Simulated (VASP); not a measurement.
# Lattice of RbAu across functionals and dispersion corrections

Which functional gives the lattice of RbAu as experiment finds it, and is a dearer one worth its cost? The levels: PBEsol, LDA, PBE, r2SCAN and PBEsol + D3(BJ). The start is a cell from a database of measured crystal structures.

Calculated with VASP 6.6.1; PBEsol; plane waves and PAW (Rb_sv, Au), in the first sound run; inputs show where later runs differ.

### 1. Set-up

Before any relaxation, the start is as follows. Symmetry: Pm-3m, No. 221, cubic system. Conventional cell: a = 4.098 Å, b = 4.098 Å, c = 4.098 Å, α = 90.00°, β = 90.00°, γ = 90.00°. Nearest to Rb lie 8 Au at 3.55 Å. Au has 8 Rb at 3.55 Å nearest. Farther neighbours are not listed.

Structure file:

```
Rb Au
1.0
     4.09800    0.00000    0.00000
     0.00000    4.09800    0.00000
     0.00000    0.00000    4.09800
Rb Au
1 1
Direct
  0.50000 0.50000 0.50000
  0.00000 0.00000 0.00000
```

### 2. Relaxation with PBEsol

Properties are meant for the cell that this level of theory prefers, so cell and atoms are relaxed first (ISIF = 3) until forces and stress are small; EDIFFG sets the threshold. PBEsol restores the gradient expansion of exchange and is tuned for the cells of solids.

Input file INCAR:

```
SYSTEM = RbAu
PREC = Accurate
ENCUT = 520
EDIFF = 1E-06
NELM = 100
ISMEAR = -1
SIGMA = 0.05
LREAL = .FALSE.
ALGO = Normal
GGA = PS
NBANDS = 16
LASPH = .TRUE.
LORBIT = 11
LWAVE = .FALSE.
LCHARG = .FALSE.
KPAR = 2
IBRION = 2
NSW = 60
ISIF = 3
EDIFFG = -0.01
```

Input file POSCAR:

```
RbAu
1.0
    4.0980000000      0.0000000000      0.0000000000
    0.0000000000      4.0980000000      0.0000000000
    0.0000000000      0.0000000000      4.0980000000
Rb Au
1 1
Direct
    0.5000000000      0.5000000000      0.5000000000
    0.0000000000      0.0000000000      0.0000000000
```

Input file KPOINTS:

```
Automatic mesh
0
Gamma
6 6 6
0 0 0
```

PAW data sets: Rb_sv and Au (PBE family, release 64).

Command:

```
$ mpirun -np 2 vasp_std
```

The program printed:

```text
[banner, memory and clock lines left out]
running    2 mpi-ranks, on    1 nodes
 distrk:  each k-point on    1 cores,    2 groups
 distr:  one band on    1 cores,    1 groups

 POSCAR found type information on POSCAR RbAu
 POSCAR found :  2 types and       2 ions
|                                                                             |
|               ----> ADVICE to this user running VASP <----                  |
|                                                                             |
|     You enforced a specific xc type in the INCAR file but a different       |
|     [... a line on the potential file left out ...]
|     I HOPE YOU KNOW WHAT YOU ARE DOING!                                     |
|                                                                             |

 LDA part: xc-table for (Slater+PW92), standard interpolation
 POSCAR, INCAR and KPOINTS ok, starting setup
 FFT: planning ... GRIDC
 FFT: planning ... GRID_SOFT
 FFT: planning ... GRID
 WAVECAR not read
 entering main loop
       N       E                     dE             d eps       ncg     rms          rms(c)
DAV:   1     0.980355275974E+02    0.98036E+02   -0.92983E+03   640   0.109E+03
DAV:   2    -0.125449452439E+01   -0.99290E+02   -0.93978E+02   888   0.215E+02
DAV:   3    -0.518280352927E+01   -0.39283E+01   -0.39201E+01   952   0.399E+01
DAV:   4    -0.525105637825E+01   -0.68253E-01   -0.68242E-01   912   0.382E+00
DAV:   5    -0.525285898983E+01   -0.18026E-02   -0.18026E-02   912   0.442E-01    0.411E+00
DAV:   6    -0.516510510136E+01    0.87754E-01   -0.25333E-01   720   0.359E+00    0.198E+00
DAV:   7    -0.514828078414E+01    0.16824E-01   -0.18972E-02   816   0.983E-01    0.973E-01
DAV:   8    -0.514577389231E+01    0.25069E-02   -0.10574E-02   816   0.744E-01    0.169E-01
DAV:   9    -0.514593560552E+01   -0.16171E-03   -0.90660E-04   776   0.193E-01    0.202E-02
DAV:  10    -0.514595189090E+01   -0.16285E-04   -0.24371E-05   904   0.323E-02    0.982E-03
DAV:  11    -0.514595621105E+01   -0.43201E-05   -0.68704E-06   808   0.174E-02    0.167E-03
DAV:  12    -0.514595638815E+01   -0.17710E-06   -0.33546E-07   536   0.386E-03
   1 F= -.51459564E+01 E0= -.51455989E+01  d E =-.514596E+01
 curvature:   0.00 expect dE= 0.000E+00 dE for cont linesearch  0.000E+00
 trial: gam= 0.00000 g(F)=  0.000E+00 g(S)=  0.745E-02 ort = 0.000E+00 (trialstep = 0.100E+01)
 search vector abs. value=  0.745E-02
 bond charge predicted
       N       E                     dE             d eps       ncg     rms          rms(c)
DAV:   1    -0.527265923818E+01   -0.12670E+00   -0.20328E+00   640   0.111E+01    0.212E+00
DAV:   2    -0.515938706335E+01    0.11327E+00   -0.43079E-01   640   0.478E+00    0.613E-01
DAV:   3    -0.515295269559E+01    0.64344E-02   -0.12723E-02   824   0.698E-01    0.337E-01
DAV:   4    -0.515173401636E+01    0.12187E-02   -0.77826E-03   944   0.401E-01    0.104E-01
DAV:   5    -0.515185699306E+01   -0.12298E-03   -0.31141E-04   752   0.137E-01    0.660E-02
DAV:   6    -0.515188831310E+01   -0.31320E-04   -0.73916E-05  1072   0.560E-02    0.123E-02
DAV:   7    -0.515188702241E+01    0.12907E-05   -0.35287E-06   728   0.118E-02    0.419E-03
DAV:   8    -0.515188692276E+01    0.99644E-07   -0.50052E-07   480   0.534E-03
   2 F= -.51518869E+01 E0= -.51514307E+01  d E =-.593053E-02
 trial-energy change:   -0.005931  1 .order   -0.005883   -0.007451   -0.004315
 step:   2.1508(harm=  2.3757)  dis= 0.00000  next Energy=    -5.154442 (dE=-0.849E-02)
 bond charge predicted
       N       E                     dE             d eps       ncg     rms          rms(c)
DAV:   1    -0.531692424314E+01   -0.16504E+00   -0.27233E+00   640   0.129E+01    0.245E+00
DAV:   2    -0.516484170729E+01    0.15208E+00   -0.57862E-01   640   0.555E+00    0.705E-01
DAV:   3    -0.515611152484E+01    0.87302E-02   -0.17225E-02   792   0.820E-01    0.383E-01
DAV:   4    -0.515449660201E+01    0.16149E-02   -0.10439E-02   928   0.468E-01    0.120E-01
DAV:   5    -0.515466389748E+01   -0.16730E-03   -0.40002E-04   752   0.156E-01    0.755E-02
DAV:   6    -0.515470905084E+01   -0.45153E-04   -0.97966E-05  1032   0.640E-02    0.145E-02
DAV:   7    -0.515470742681E+01    0.16240E-05   -0.44555E-06   696   0.131E-02    0.527E-03
DAV:   8    -0.515470723884E+01    0.18798E-06   -0.59098E-07   456   0.585E-03
   3 F= -.51547072E+01 E0= -.51541886E+01  d E =-.875085E-02
 curvature:  -1.16 expect dE=-0.269E-04 dE for cont linesearch -0.269E-04
 trial: gam=-0.05280 g(F)=  0.574E-68 g(S)=  0.233E-04 ort = 0.417E-03 (trialstep = 0.123E+01)
 search vector abs. value=  0.730E-07
 reached required accuracy - stopping structural energy minimisation
```

Wall time 34 s (2 MPI ranks of AMD EPYC 7R43, shared host); peak memory 0.29 GiB; 65 s of CPU time.

The logs omit lines about the potential files and the build; timing stands in the text.

Parts of OUTCAR (step 2):

```text
ion  position               nearest neighbor table
   1  0.500  0.500  0.500-   2 3.55   2 3.55   2 3.55   2 3.55   2 3.55   2 3.55   2 3.55   2 3.55

  LATTYP: Found a simple cubic cell.
 ALAT       =     4.0980000000

 Subroutine GETGRP returns: Found 48 space group operations
 (whereof 48 operations were pure point group operations)

The static configuration has the point symmetry O_h .

 Found     20 irreducible k-points:

   k-points           NKPTS =     20   k-points in BZ     NKDIM =     20   number of bands    NBANDS=     16

   dimension x,y,z NGX =    30 NGY =   30 NGZ =   30
   dimension x,y,z NGXF=    60 NGYF=   60 NGZF=   60

   ENCUT  =  520.0 eV  38.22 Ry    6.18 a.u.   7.62  7.62  7.62*2*pi/ulx,y,z

   NELECT =      20.0000    total number of electrons

 k-points in reciprocal lattice and weights: Automatic mesh
   0.00000000  0.00000000  0.00000000       0.005
   0.16666667  0.00000000  0.00000000       0.028
   0.33333333  0.00000000  0.00000000       0.028
   0.50000000  0.00000000  0.00000000       0.014
   0.16666667  0.16666667  0.00000000       0.056
   0.33333333  0.16666667  0.00000000       0.111
   0.50000000  0.16666667  0.00000000       0.056
   0.33333333  0.33333333  0.00000000       0.056
   0.50000000  0.33333333  0.00000000       0.056
[...]
0.50000000  0.50000000  0.33333333       0.028
   0.50000000  0.50000000  0.50000000       0.005

 average (electrostatic) potential at core
       1 -36.8683       2 -69.9213

 E-fermi :   2.1647

 k-point     1 :       0.0000    0.0000    0.0000
  band No.  band energies     occupation
    ...
      6      -1.0602      2.00000
      7      -1.0602      2.00000
      8      -0.4926      2.00000
      9      -0.4926      2.00000
     10      -0.4926      2.00000
     11       6.7899      0.00000
     12       6.7899      0.00000
     13       8.6326      0.00000
     14       8.6326      0.00000
     15       8.6326      0.00000
    ...

 k-point     2 :       0.1667    0.0000    0.0000
  band No.  band energies     occupation
    ...
      6      -1.0312      2.00000
      7      -0.9328      2.00000
      8      -0.5086      2.00000
      9      -0.5086      2.00000
     10      -0.4821      2.00000
     11       5.8367      0.00000
     12       6.7677      0.00000
     13       8.0898      0.00000
     14       8.0898      0.00000
     15       8.5221      0.00000
    ...

 k-point     3 :       0.3333    0.0000    0.0000
  band No.  band energies     occupation
    ...
      6      -0.9682      2.00000
      7      -0.5389      2.00000
      8      -0.5389      2.00000
      9      -0.4611      2.00000
     10      -0.3817      2.00000
     11       3.6789      0.00000
     12       6.7189      0.00000
     13       7.3327      0.00000
     14       7.3327      0.00000
     15       9.9305      0.00000
    ...

  Total       -0.0179466     -0.0179466     -0.0179466      0.0000000      0.0000000     -0.0000000
  in kB       -0.4393909     -0.4393909     -0.4393909      0.0000000      0.0000000     -0.0000000
  external PRESSURE =      -0.4393909 kB  Pullay stress =       0.0000000 kB

  energy-cutoff  :      520.00
  volume of cell :       65.44
      direct lattice vectors                 reciprocal lattice vectors
     4.029776123 -0.000000000 -0.000000000     0.248152743 -0.000000000  0.000000000
     0.000000000  4.029776123 -0.000000000     0.000000000  0.248152743 -0.000000000
    -0.000000000  0.000000000  4.029776123     0.000000000  0.000000000  0.248152743

 POSITION                                       TOTAL-FORCE (eV/Angst)
 -----------------------------------------------------------------------------------
      2.01489      2.01489      2.01489        -0.000000     -0.000000      0.000000
      0.00000      0.00000      0.00000         0.000000      0.000000      0.000000
 -----------------------------------------------------------------------------------
    total drift:                                0.000000      0.000000     -0.000000

  FREE ENERGIE OF THE ION-ELECTRON SYSTEM (eV)
  ---------------------------------------------------
  free  energy   TOTEN  =        -5.1547072388 eV

  energy  without entropy=       -5.1536698846  energy(sigma->0) =       -5.15418856

 reached required accuracy - stopping structural energy minimisation

 total charge
# of ion       s       p       d       tot
------------------------------------------
    1        1.945   5.331   0.038   7.314
    2        0.812   0.025   8.813   9.651
--------------------------------------------------
tot          2.757   5.356   8.851  16.964

[... 3 further parts left out ...]
```

CONTCAR:

```
RbAu
   1.00000000000000
     4.0297761230702509   -0.0000000000000000   -0.0000000000000000
     0.0000000000000000    4.0297761230702509   -0.0000000000000000
    -0.0000000000000000    0.0000000000000000    4.0297761230702509
  Rb              Au
     1     1
Direct
     0.5000000000000000    0.5000000000000000    0.5000000000000000
     0.0000000000000000    0.0000000000000000    0.0000000000000000
```

The k-mesh is coarse for a metal. The PAW data sets were made with PBE, which is usual practice but a small mismatch for other functionals. The run keeps the 48 symmetry operations of its start, so it cannot find a distortion of lower symmetry.

The steps of the relaxation:

```tsv
step	energy less that of the first step (eV)	largest force (eV/Å)	pressure (GPa)	volume (Å³)
1	0.0000	0.0000	-0.75	68.82
2	-0.0059	0.0000	-0.44	67.23
3	-0.0088	0.0000	-0.04	65.44
```

```tsv
conventional cell, symmetrised	before	after	change
a (Å)	4.098	4.030	-1.7 %
b (Å)	4.098	4.030	-1.7 %
c (Å)	4.098	4.030	-1.7 %
volume (Å³/atom)	34.41	32.72	-4.9 %
```

Final coordinates:

```cif
data_structure
_symmetry_space_group_name_H-M 'P 1'
_symmetry_Int_Tables_number 1
_cell_length_a 4.0298
_cell_length_b 4.0298
_cell_length_c 4.0298
_cell_angle_alpha 90.000
_cell_angle_beta 90.000
_cell_angle_gamma 90.000
_cell_volume 65.44
loop_
_atom_site_label
_atom_site_type_symbol
_atom_site_fract_x
_atom_site_fract_y
_atom_site_fract_z
_atom_site_occupancy
Rb1 Rb 0.50000 0.50000 0.50000 1
Au2 Au 0.00000 0.00000 0.00000 1
```

Numbers from this step:

| Property | Result |
| --- | --- |
| electrons | 20 |
| bands | 16 |
| irreducible k-points | 20 |
| symmetry operations | 48 |
| free energy (TOTEN) | -5.155 eV |
| energy at zero smearing | -5.154 eV |
| Fermi energy | 2.165 eV |
| pressure | -0.04394 GPa |
| metallic | yes |
| SCF cycles over all ionic steps | 28 |

It ends with forces that vanish by symmetry and a pressure of -0.04 GPa. The volume lies -4.9 % from that of the database's start, which holds the thermal and zero-point expansion of its experiment. The conventional cell has a = 4.030 Å.

### Going back: a smearing too wide for the gap

The cell relaxation in step 2 is told as metallic, with no gap. Yet by the count of electrons its highest filled and lowest empty levels on the 6×6×6 mesh are 0.019 eV apart. Its smearing (ISMEAR = -1, SIGMA = 0.05 eV) reaches across so small a gap and fills both edges in part, so the occupations can't tell a metal from a semiconductor.

Below, "first run" is the cell relaxation in step 2. The reruns are single points on the cell at which that run ended, with ever narrower Gaussian smearing. Changes from the first run's INCAR to the rerun's:

```diff
-NELM = 100
+NELM = 300
-ISMEAR = -1
+ISMEAR = 0
-SIGMA = 0.05
+SIGMA = 0.001
-IBRION = 2
-NSW = 60
-ISIF = 3
+ISIF = 2
-EDIFFG = -0.01
```

Started by `mpirun -np 2 vasp_std`, the last run ends with:

```text
DAV:  10    -0.515304999214E+01   -0.16203E-04   -0.29749E-05   912   0.350E-02    0.101E-02
DAV:  11    -0.515305399649E+01   -0.40043E-05   -0.71714E-06   840   0.182E-02    0.208E-03
DAV:  12    -0.515305419005E+01   -0.19356E-06   -0.47583E-07   512   0.468E-03
   1 F= -.51530542E+01 E0= -.51530542E+01  d E =-.351369E-16
```

The runs side by side:

| run | ISMEAR | SIGMA (eV) | lowest empty level less the highest filled one (eV) | free energy less energy(sigma→0) (meV) | wall time |
| --- | --- | --- | --- | --- | --- |
| first run | -1 | 0.05 | 0.019 | -0.52 | 34 s on 2 ranks |
| the same again | -1 | 0.05 | 0.019 | -0.52 | 11 s on 2 ranks |
| test | 0 | 0.005 | 0.016 | 0.00 | 4.3 s on 2 ranks |
| rerun | 0 | 0.001 | 0.016 | 0.00 | 5.3 s on 2 ranks |

The last two rows agree within 0.001 eV and 0.01 meV, so the tabulated values have converged to about that. The first run was on 2 MPI ranks of AMD EPYC 7R43 (Zen 3), shared host. The later ones used another build of VASP 6.6.1, on AMD EPYC (Zen 4) in virtual machines on shared hosts.

With the narrow smearing the levels stay 0.016 eV apart, so on this mesh the cell has a small gap and no overlap of bands, and a label of metallic or a gap of zero doesn't hold for it. A gap this small can open or close with the mesh or the functional, so it says little about the real material.

(Continued in part 2 of 2.)

[Lines on the potential files, build, host, timing and source positions are cut from VASP's logs without a mark.]

[Logs are printed without paths, hosts, clocks, repeated set-up lines and the standing remarks that a program may print on its own settings, such as how far it seeks lower states.]

[Hosts, paths, dates, database ids (printed as entryN), source tags and the programs' standing remarks are cut or masked in the printed files.]

[In band tables of VASP the shares of atoms and orbitals are scaled to a sum of 1 inside the atoms' spheres.]
